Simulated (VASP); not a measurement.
Here is a VASP 6.6.1 calculation.

File INCAR:

```
SYSTEM = WSe3
PREC = Accurate
ENCUT = 520
EDIFF = 1E-8
ISMEAR = -1
SIGMA = 0.15
LREAL = .False.
LASPH = .True.
NELM = 80
ALGO = Normal
ISIF = 2
LWAVE = .False.
LCHARG = .False.
GGA = PS
IBRION = 8
NSW = 1
```

File KPOINTS:

```
Automatic mesh
0
Gamma
  10 10 10
  0 0 0
```

File POSCAR:

```
WSe3
1.0
    4.8914385629      0.0000000000      0.0000000000
    0.0000000000      4.8914385629      0.0000000000
    0.0000000000      0.0000000000      4.8914385629
W Se
1 3
Direct
    0.0000000000      0.0000000000      0.0000000000
    0.0000000000      0.0000000000      0.5000000000
    0.0000000000      0.5000000000      0.0000000000
    0.5000000000      0.0000000000      0.0000000000
```

Potentials or basis: VASP PAW PBE potentials, release 64 (W_sv, Se).

The run is started by

```sh
$ cat potpaw_PBE.64/W_sv/POTCAR potpaw_PBE.64/Se/POTCAR > POTCAR
$ mpirun -np 1 vasp_std > vasp.out
```

Q: Predict the highest phonon frequency at Γ, LO-TO splitting left out.

A: 245 cm⁻¹.

Q: What does it give for the most unstable mode?

A: 42i cm⁻¹.

Phonon frequencies in cm⁻¹ (negative: imaginary):
```tsv
q point	frequencies
(0.000, 0.000, 0.000)	-42 -42 -42 0 0 0 42 42 42 245 245 245
```

Caveat: some modes are imaginary.

Cost: the PBEsol phonon run behind this took 17 min on one MPI rank of AMD EPYC 9R45 (Zen 5). The host was shared, so the time is rough.

A closer look at the VASP input:

The output of the VASP run above holds a warning:

```
Your highest band is occupied at some k-points! Unless you are
performing a calculation for an insulator or semiconductor, without
unoccupied bands, you have included TOO FEW BANDS!! Please increase
the parameter NBANDS in file INCAR to ensure that the highest band
is unoccupied at all k-points. It is always recommended to include
a few unoccupied bands to accelerate the convergence of
molecular-dynamics runs (even for insulators or semiconductors),
since the presence of unoccupied bands improves wavefunction
prediction and helps to suppress 'band-crossings'.
```

With 20 bands the highest one wasn't always empty. A run without an empty band can't tell whether further states should be occupied, and if they should, its results are off.

So the calculation was run again with this line in the INCAR, and nothing else changed:

```
NBANDS = 28
```

The warning no longer appears.

|  | first run | second run |
| --- | --- | --- |
| highest mode of the calculated cell (cm⁻¹) | 245 | 245 |

Here the values hardly move, which could only be known by checking.

Both runs used VASP 6.6.1, the later one in a build with local bug fixes. The second took 47 min on one core of an Intel Xeon Platinum 8375C, on a shared host.
